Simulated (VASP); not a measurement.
Here is a VASP 6.6.1 calculation.

The input INCAR:

```
SYSTEM = Mg2H3
  PREC = Accurate
  ENCUT = 600
  EDIFF = 1E-7
  ISMEAR = 0
  SIGMA = 0.1
  LREAL = .False.
  LASPH = .True.
  NELM = 120
  ALGO = Normal
  ISIF = 3
  LWAVE = .False.
  LCHARG = .False.
  GGA = PE
  IBRION = 2
  NSW = 90
  EDIFFG = -0.04
  GGA_COMPAT = .False.
  NELMIN = 4
```

KPOINTS

```
Automatic mesh
0
Gamma
  4 6 6
  0 0 0
```

POSCAR

```
Mg2H3
1.0
    4.1115490200      0.0000000000      0.0000000000
    0.0000000000      3.4147997700      2.2105715800
    0.0000000000     -3.4147997700      2.2105715800
Mg H
2 3
Direct
    0.5000000000      0.0536961200      0.6838819300
    0.5000000000      0.6838819300      0.0536961200
    0.0000000000      0.6851083300      0.6851083300
    0.8205851500      0.1252257400      0.1252257400
    0.1794148500      0.1252257400      0.1252257400
```

Potentials or basis: VASP PAW PBE potentials, release 64 (Mg_sv, H).

The run is started by

```bash
$ cat potpaw_PBE.64/Mg_sv/POTCAR potpaw_PBE.64/H/POTCAR > POTCAR
$ mpirun -np 1 vasp_std > vasp.out
```

**Question.** What does it give for the relaxed cell?

**Answer.** a = 2.936 Å, b = 4.859 Å, c = 4.859 Å, α = 117.91°, β = 90.00°, γ = 90.00°.

**Question.** Predict the relaxed volume.

**Answer.** 12.25 Å³/atom.

**Question.** What does it give for the band gap on the k mesh?

**Answer.** Zero (an odd number of electrons rules out a gap without spin polarisation).

**Question.** Predict the space group after relaxing (to 0.1 Å).

**Answer.** Amm2 (No. 38).

Forces in eV/Å, atoms in the order of the input:
```
Mg   0.000  0.006 -0.018
Mg   0.000 -0.006 -0.018
H    0.000  0.000  0.017
H   -0.022  0.000  0.009
H    0.022  0.000  0.009
```

Caveat: the k points lie up to 0.54 Å⁻¹ apart in the final cell, too coarse for converged energies and pressures of a metal; the cutoff is under 1.25 times the usual one of these potentials, so pressure, stress and relaxed cells hold a basis-set (Pulay) error; a cell axis changed by over 15 % at a fixed basis, so the end point is rough.

Checking the settings:

There is a fault in the input of the VASP run above. ENCUT = 600 eV leaves little margin over the default cutoff (ENMAX) of the Mg_sv potential. An incomplete basis shows most in the stress, where it acts as a false pressure (Pulay stress), and so also in a relaxed cell. The usual choice for stresses is about 1.3 times the largest ENMAX.

The run was repeated with this line in the INCAR, all else as before:

```
ENCUT = 650
```

|  | first run | second run |
| --- | --- | --- |
| relaxed volume per atom (Å³) | 12.25 | 12.79 |
| relaxed length of the first cell vector (Å) | 2.936 | 2.937 |
| relaxed length of the second cell vector (Å) | 4.859 | 4.980 |
| relaxed length of the third cell vector (Å) | 4.859 | 4.980 |

With the change the relaxed volume per atom grows by 0.54 Å³ (4.4 %). As far as this setting goes, the second run's values are the better ones. But the second run ends far from its input cell, whose plane waves it kept, so it should be relaxed again from there. The other settings and the input cell are as before, and weren't tested.

Both runs used VASP 6.6.1, the later one in a build with local bug fixes that don't change this comparison. The second took 10 min on one core of an Intel Xeon 6975P-C, on a shared host.
